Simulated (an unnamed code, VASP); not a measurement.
# WS2 in two plane-wave programs, part 2 of 2

Aim: how closely do two programs agree when they are given the same cell, functional and k mesh? The cell is taken from a series of runs on this material, whose earlier steps may have relaxed, scaled, displaced or heated it; both programs get it as it stands.

VASP 6.6.1 and the unnamed code.

So far: Starting point; VASP: G0W0 gap, HSE06.

### 3. The unnamed code: G0W0 gap, HSE06

Level of this step: the unnamed code beside VASP: G0W0 on Kohn-Sham DFT, plane waves, HSE06 (unnamed code).

The unnamed code runs on its default PAW (the set named soft_2) files.

The same cell, functional and mesh now go to the unnamed code, which takes its cutoff from its data sets.

Input file input.yaml:

```yaml
crystal:
  lattice:
    - [3.1876840329, 0.0, 0.0]
    - [-1.5938420165, 2.7606153518, 0.0]
    - [0.0, 0.0, 29.5]
  atoms:
    - { symbol: W, position: [0.3333333333, 0.6666666667, 0.5] }
    - { symbol: S, position: [0.6666666667, 0.3333333333, 0.5532708694] }
    - { symbol: S, position: [0.6666666667, 0.3333333333, 0.4467291306] }
  periodic: [true, true, false]
kpoints:
  mp_grid: { grid: [12, 12, 1] }
hamiltonian:
  xc: hse06
scf:
  occupations: { method: fixed }
gw:
  n_empty_bands: 196
  ecut_chi: 48.0
  qp_bands: [v2, c2]
  qp_kpoints: band_edges
  screening: { model: contour_deformation }
```

Command:

```
$ dft run input.yaml --threads 3 --pin off --max-ram 64512MiB --backend cuda --devices 1 --max-vram 24GiB --events-out ev --progress --plain --runs-dir out
```

Numbers of over 12 decimals in the logs are rounded to 6 here.

The program printed:

```text
GPUs: using 1 of 1 available (devices: 1).
Engine: dft, x86_64-unknown-linux-gnu
Pseudopotentials: kind: paw
Pseudopotential: W, paw, valence charge 14, recommended cutoff 420 eV (normal), W.paw
Pseudopotential: S, paw, valence charge 6, recommended cutoff 420 eV (normal), S.paw
Functional definition: HSE06
  parameter a = 0.25
  parameter omega = 0.11/bohr
  exchange = pbe_x - a*pbe_x_sr(omega) + a*exact_x_sr(omega)
  correlation = pbe_c
davidson cushion auto → on  (no smearing: the cushion is to keep the highest requested band from converging to the state above it; pin scf.eigensolver.cushion to override)
device memory: the entry about to start is reckoned to put 1.3 GiB on a device that reports 59.0 GiB free (of which the cap on the GPU budget leaves the run 24.0 GiB)
GPU FFT provider: cuFFT
GPU libraries: cuBLAS 13.8.2, cuFFT 12.4.0, cuSOLVER 12.3.4
Crystal: 3 atoms, lattice volume = 259.599 Å³
Basis set: ecut = 420 eV, 5127 PW (Γ)
Bands: 17, of which v1, the nominal top of the filled ones, is band 13 counted from 1 (12 counted from 0)
Symmetry: 12 space group operations
Space group: P-6m2 (ITA 187), of the structure as read, at distance tolerance 6.4e-5 Å
k-points: 19 of 144 (time reversal used)
Non-local potential: W, projectors of the file, l = 0: 3, l = 1: 2, l = 2: 2, l = 3: 1
Non-local potential: S, projectors of the file, l = 0: 2, l = 1: 2, l = 2: 2
PAW form: soft (Blöchl's): semilocal exchange-correlation on the pseudo side does not see the compensation charge
PAW frozen core: W, regenerated for the run's functional, and the local potential with it (the file was generated under x = pbe(κ = 0.804, μ = 0.219515), c = pbe(β = 0.066725))
PAW frozen core: S, regenerated for the run's functional, and the local potential with it (the file was generated under x = pbe(κ = 0.804, μ = 0.219515), c = pbe(β = 0.066725))
PAW one-centre angular grid: W, 590 points (default); XC on 64 Gauss nodes
PAW one-centre angular grid: S, 110 points (default); XC on 64 Gauss nodes
Initial density: superposition of atomic densities (neutral atoms: chi_scale 0, normalization atom), corrected by the library's trained network
Initial wavefunctions: pseudopotential atomic-orbital guess
GPU buffer pool allocated for 115200 grid points (all kernels)
GPU transforms: local potential and band sums: pruned to the plane-wave sphere, on 24×24×200
Functional: x = pbe(κ = 0.804, μ = 0.219515), c = pbe(β = 0.066725), warm-up for x = pbe(κ = 0.804, μ = 0.219515) + 0.25 (exact − pbe) at short range (hse, ω = 0.207870 Å⁻¹), c = pbe(β = 0.066725); HSE06 as pw.x's `hse` composes it (authors' and Libxc's form: `xc: wpbeh`)
SCF iter   1: F=—  HF=-12191.426602 eV  |F-HF|=—  |Δ(HF+E_count)|=         —  Δρ=2.63e-3  dr2=8.57e-3  ethr=1.77e-3  ⟨swp⟩=7.1  Hψ=1676  notcnv=0
preconditioner: auto → none  [insulator: Δε(μ)=1.837 eV  Ē_g=8.702 eV  n_scr=16 (ndim 8)  ℏωp=9.8 eV  f_vac=0.761]
SCF iter   2: F=—  HF=-12191.432089 eV  |F-HF|=—  |Δ(HF+E_count)|=   5.49e-3  Δρ=1.20e-3  dr2=1.15e-3  ethr=3.30e-5  ⟨swp⟩=4.4  Hψ=1096  notcnv=0
SCF iter   3: F=-12191.435064 eV  HF=-12191.435047 eV  |F-HF|=1.74e-5  |Δ(HF+E_count)|=   2.96e-3  Δρ=3.11e-4  dr2=2.41e-4  ethr=4.41e-6  ⟨swp⟩=3.2  Hψ=918  notcnv=0
SCF 1 stopped early in 3 iterations: F = -12191.435064 eV  dr2 = 2.41e-4
  greatest PAW one-centre occupation: 0.999 electrons in one spin orbital (limit 2), on the W atom at site 0 (counted from 0), in its partial waves of l = 0
device memory: the entry about to start is reckoned to put 2.0 GiB (of the 2.1 GiB reckoned in all, the device holds 0.1 GiB already) on a device that reports 58.9 GiB free (of which the cap on the GPU budget leaves the run 23.9 GiB)
GPU FFT provider: cuFFT
GPU libraries: cuBLAS 13.8.2, cuFFT 12.4.0, cuSOLVER 12.3.4
Initial density: handed on by an earlier stage of this run
Initial wavefunctions: those handed on with the density
GPU buffer pool allocated for 115200 grid points (all kernels)
GPU transforms: local potential and band sums: pruned to the plane-wave sphere, on 24×24×200
Functional: x = pbe(κ = 0.804, μ = 0.219515) + 0.25 (exact − pbe) at short range (hse, ω = 0.207870 Å⁻¹), c = pbe(β = 0.066725); HSE06 as pw.x's `hse` composes it (authors' and Libxc's form: `xc: wpbeh`)
Exchange kernel: α = 0.2500, screened, ω = 0.2079 Å⁻¹, Wigner–Seitz truncation, v(0) = 1046.9309 eV·Å³, q-mesh 12×12×1, nearest image of the exchange supercell L = 29.50 Å, pair-density grid 15×15×135, without the augmentation charges, whose exchange is taken in its separable form by FFT convolution over the k-point mesh (sized by the pseudopotential files, 20×20×200 at the most), smooth part of the exact exchange by density-matrix convolution in up to 14.04 GiB of GPU memory as planned if the GPU has room (build and FFT work areas not counted)
Frozen-core exchange: fock
[...]
preconditioner: auto → none  [insulator: Δε(μ)=2.285 eV  Ē_g=10.114 eV  n_scr=16 (ndim 8)  ℏωp=9.8 eV  f_vac=0.763]
iter 2 solved again at ethr=1.76e-10 eV; its pass at ethr=3.21e-9 eV (dr2=4.58e-8 eV) is discarded
SCF iter   2: F=-12193.452207 eV  HF=-12193.452207 eV  |F-HF|=2.74e-8  |Δ(HF+E_count)|=   2.56e-7  Δρ=7.06e-6  dr2=6.25e-8  ethr=1.76e-10  ⟨swp⟩=3.1  Hψ=1797  notcnv=0
SCF 3 converged in 2 iterations: F = -12193.452207 eV  dr2 = 6.25e-8
[...]
Exchange-term sweep: 14 of 19 (spin, k) points
Exchange-term sweep: 15 of 19 (spin, k) points
Exchange-term sweep: 16 of 19 (spin, k) points
Exchange-term sweep: 17 of 19 (spin, k) points
Exchange-term sweep: 18 of 19 (spin, k) points
Exchange-term sweep: 19 of 19 (spin, k) points
G₀W₀ screening: q 1/19
[... further progress lines ...]
hybrid SCF converged: 2 outer / 9 inner (+3 warm-up), last move |dexx| = 1.57e-7 eV, tail = 1.38e-7 eV
Stability not checked: this state was not tested for a lower state beside it, because the functional holds exact exchange (a hybrid, or Hartree-Fock), whose exchange loop this test does not read (fock_operator; see scf.lower_state_search)
Free energy (F): -12193.452207 eV
Frozen-core exchange: fock
Harris-Foulkes:  -12193.452207 eV  (|F-HF|=2.74e-8)
Internal energy: -12193.452207 eV  (E = F + TS)
E sigma→0 (E₀):  -12193.452207 eV
Fermi energy:    -6.121260 eV
--- Per-component energies (eV) ---
  E_band       = -668.030078
  E_kinetic    = 662.465197
  E_local      = -42857.552215  (includes V_loc(G=0)·N_el)
  E_nonlocal   = 57.790950
  E_hartree    = 21029.941291
  E_xc         = -368.373731
  E_vxc        = -330.154402  (∫ρ·V_xc dr)
  E_exx        = -63.166092  (= α·E_x^exact, valence–valence)
  E_paw        = -9793.628595  (= ΣΔE_a)
  E_vpaw       = -134.121925  (= ΣTr[D̂ρ^β])
  E_aug_tail   = -0.000059  (compensation charges beyond the density's cutoff)
  E_ewald      = 19142.180582
  E_core_change = -3.109535  (= ΣΔE_core)
  E_smearing   = -0.000000  (= −TS)
  E_closure    = -0.000000  (closes the sum)
  Σ components = -12193.452207   (vs F -12193.452207, Δ=1.82e-12)
--- Band table (eV; the first three rows and the last of 19) ---
  k-point 0: bands = [... 9 lower, -8.5969, -7.9705, -7.9705, -6.1907, -2.5271, -2.5271]
  k-point 1: bands = [... 9 lower, -9.0010, -8.1686, -7.8034, -6.2648, -2.7112, -2.6286]
  k-point 2: bands = [... 9 lower, -8.9327, -8.6358, -7.8279, -6.5718, -3.1391, -2.7701]
  k-point 18: bands = [... 9 lower, -10.5894, -9.8381, -8.9243, -6.1213, -3.8362, -2.0012]
  the weakly bound empty levels are not read free of the cell's end (exact_exchange)
  guard bands above this table: 2 of the run's 17 bands. The solve was not asked for them (output.publish_guard_bands: true or output.eigenvalues: true publishes all)
--- G₀W₀: contour deformation, 6 samples at zero and on the imaginary axis and 3 off it, 144 q-points, 196 empty bands' worth ---
  eigenvalues of the whole cell's RPA ε∞ on this k-mesh (on a slab, of 1 + 4πα/V) = 1.1617, 3.0889, 3.0889; static W/v taken at q = 0 is 0.549686
  gw.qp_kpoints: band_edges: 12 of 19 stored k-points solved, in 1 pass; an edge of the gap read off the rows below is read off those points alone
    valence top: of the k-points left out ik 15 came nearest to being solved in a further pass, in band 13 (counted from 1, as in the quasiparticle table): it holds the edge there only if its correction is more favourable than any solved in that band by at least 0.470 eV; those differ by 0.112 eV
    conduction bottom: of the k-points left out ik 9 came nearest to being solved in a further pass, in band 14 (counted from 1, as in the quasiparticle table): it holds the edge there only if its correction is more favourable than any solved in that band by at least 0.364 eV; those differ by 0.138 eV
    ik  band        ε_KS         Σx   Σc(E_QP)       V_xc       Z   E_QP_lin       E_QP  E_QP is
     0    12     -7.9705   -20.0748     1.7981   -18.5955  0.7684    -7.6533    -7.6517  root
     0    13     -6.1907   -18.2708     0.9585   -17.4657  0.7721    -6.0376    -6.0373  root
     0    14     -2.5271   -13.5124    -3.5444   -17.8181  0.7717    -1.7542    -1.7658  root
     0    15     -2.5271   -13.5124    -3.5444   -17.8181  0.7717    -1.7542    -1.7658  root
     1    12     -7.8034   -19.0329     2.0574   -17.1995  0.7696    -7.5802    -7.5793  root
     1    13     -6.2648   -18.4782     0.9991   -17.6536  0.7713    -6.0908    -6.0904  root
     1    14     -2.7112   -13.2175    -3.2914   -17.2148  0.7661    -1.9946    -2.0053  root
     1    15     -2.6286   -13.4118    -3.5707   -17.7234  0.7748    -1.8771    -1.8877  root
     2    12     -7.8279   -18.3930     2.2875   -16.2732  0.7680    -7.6606    -7.6601  root
     2    13     -6.5718   -18.8526     1.1290   -17.9403  0.7683    -6.3558    -6.3551  root
     2    14     -3.1391   -12.6193    -3.2115   -16.4875  0.7742    -2.4741    -2.4824  root
     2    15     -2.7701   -14.0188    -3.3319   -18.0955  0.7635    -2.0135    -2.0253  root
     3    12     -8.1095   -18.3596     2.4414   -16.0715  0.7620    -7.9566    -7.9562  root
     3    13     -7.1155   -18.8577     1.3021   -17.7911  0.7634    -6.8810    -6.8800  root
     3    14     -3.1979   -12.7717    -3.2754   -16.6939  0.7741    -2.5430    -2.5511  root
     3    15     -2.9510   -14.4406    -3.4060   -18.5879  0.7650    -2.1986    -2.2099  root
     4    12     -8.0417   -19.4825     2.1787   -17.5948  0.7640    -7.7521    -7.7506  root
     4    13     -7.4983   -18.4965     1.4338   -17.2840  0.7611    -7.2779    -7.2771  root
     4    14     -2.9263   -15.1629    -3.6097   -19.5074  0.7628    -2.1803    -2.1916  root
     4    15     -2.8993   -13.4689    -3.4979   -17.6265  0.7677    -2.2305    -2.2396  root
     5    12     -7.7604   -19.1509     2.1625   -17.2573  0.7682    -7.4926    -7.4914  root
     5    13     -7.4106   -18.1059     1.4865   -16.8059  0.7664    -7.2246    -7.2240  root
     5    14     -2.7275   -16.0047    -3.8601   -20.5914  0.7579    -1.9891    -2.0009  root
     5    15     -2.4382   -14.4566    -3.8122   -18.9310  0.7571    -1.7654    -1.7762  root
[...]
17    12     -8.7487   -19.4751     2.6748   -17.0254  0.7474    -8.5247    -8.5236  root
    17    13     -6.4109   -18.6440     0.7691   -18.0899  0.7729    -6.1966    -6.1960  root
    17    14     -3.4473   -15.7523    -3.1597   -19.6803  0.7704    -2.6685    -2.6790  root
    17    15     -1.8860   -12.1002    -3.8557   -16.6018  0.7702    -1.2311    -1.2402  root
    18    12     -8.9243   -19.7760     2.7312   -17.2867  0.7417    -8.6838    -8.6824  root
    18    13     -6.1213   -18.6508     0.5687   -18.2933  0.7752    -5.9106    -5.9101  root
    18    14     -3.8362   -15.7005    -2.9710   -19.4559  0.7755    -3.0421    -3.0517  root
    18    15     -2.0012   -11.8888    -3.8180   -16.3459  0.7721    -1.3534    -1.3621  root
```

The job ended after 70 s (1 × NVIDIA H100 80GB HBM3 (shared by up to 3 runs) with 3 threads of AMD EPYC 7R13 (Zen 3), shared host).

### 4. Side by side

Known differences besides the potentials themselves: exact exchange at q = 0 is treated differently, which shows on coarse meshes; VASP keeps PBE cores, the unnamed code makes them for the functional; fixed occupations in the unnamed code, narrow Gaussian smearing in VASP; the unnamed code cuts the interaction across the vacuum, VASP repeats the sheet without a dipole correction; the cutoff is 420 eV in the unnamed code and 340 eV in VASP; the unnamed code integrates over frequency by contour deformation, VASP on a grid of NOMEGA points; the unnamed code's G0W0 levels solve the quasiparticle equation, VASP's are linearised. Total energies have different zeros and are not compared.

Compared:

```
                   quantity  unnamed  VASP  difference
  G0W0 gap on the mesh (eV)    2.86  3.02       -0.16
Kohn-Sham gap under it (eV)    2.29  2.29       -0.01
```

Where the cell holds vacuum, a pressure given here is an average over it and none of the material.

### 5. Results

```json
{"difference in G0W0 gap on the mesh (G0W0 gap, HSE06)": "-0.16 eV"}
```

What this shows: The difference in G0W0 gap on the mesh is -0.16 eV (G0W0 gap, HSE06). What causes the difference of the G0W0 gap, HSE06 pair stays open here. Such differences can come from data sets, numerical settings and the points named under the comparisons, not from the functional's error against experiment.

### A fault in the set-up: too few frequencies

The input and log of the run discussed here aren't shown above.

The frequency grid of VASP's G0W0 run drew no warning, which doesn't mean that it is fine enough. NOMEGA = 64 has to cover frequencies up to 147 eV, and near 10 eV its points are 0.90 eV apart. A coarse grid also brings a wide broadening, because the default CSHIFT goes as OMEGAMAX/NOMEGA, and that shifts the quasiparticle levels.

The cure is more frequencies, with the end of the grid's dense part (OMEGAMAX) set by hand. CSHIFT is fixed as well, or the broadening would change with every grid. After a fresh ground state and empty bands, the GW step runs with these changes:

```diff
-NOMEGA = 64
+NOMEGA = 384
+MAXMEM = 1400
+OMEGAMAX = 30
+CSHIFT = 0.2
```

MAXMEM only caps each rank's memory. The series that tests it:

| run | NOMEGA | OMEGAMAX (eV) | CSHIFT (eV) | spacing near 10 eV (eV) | gap (eV) |
| --- | --- | --- | --- | --- | --- |
| first run | 64 | default | default | 0.90 | 3.021 |
| the same again | 64 | default | default | 0.90 | 3.021 |
| test | 192 | 30 | 0.4 | 0.29 | 2.921 |
| test | 192 | 30 | 0.2 | 0.29 | 2.913 |
| rerun | 384 | 30 | 0.2 | 0.14 | 2.913 |

Doubling the grid from 192 to 384 points moves the gap by 1 meV. Halving the broadening from 0.4 to 0.2 eV moves it by 9 meV. So the frequency integration is now good to about 0.02 eV. Differences are taken before rounding. The first run was on 16 MPI ranks of Intel Xeon Platinum 8559C (Emerald Rapids), shared host. The new runs used another build of VASP 6.6.1, on 32 MPI ranks of AMD EPYC (Zen 5) in a virtual machine, shared host.

The quasiparticle gap on this mesh is 2.91 eV, not 3.02 eV: the first grid put it 0.11 eV (4 %) too high. The GW correction to the starting gap is +0.62 eV in place of +0.73 eV. Any other number that rests on VASP's first quasiparticle levels is still that of the coarse grid. The reruns keep the bands, response cutoff and k mesh of the first, so they say nothing about convergence in those.

Beside the unnamed code, whose run is unchanged:

| quantity (eV) | unnamed code | VASP, first | VASP, rerun | difference, first | difference, rerun |
| --- | --- | --- | --- | --- | --- |
| G0W0 gap | 2.86 | 3.02 | 2.91 | -0.16 | -0.05 |

The two programs' G0W0 gaps were 0.16 eV apart, and now are 0.05 eV apart. Most of the first difference came from VASP's frequency grid.

[Lines on the potential files, build, host, timing and source positions are cut from VASP's logs without a mark.]

[Logs are printed without paths, hosts, clocks, repeated set-up lines and the standing remarks that a program may print on its own settings, such as how far it seeks lower states.]

[Hosts, paths, dates, database ids (printed as entryN), source tags and the programs' standing remarks are cut or masked in the printed files.]

[VASP runs that did not converge can be left out without a line of their own.]
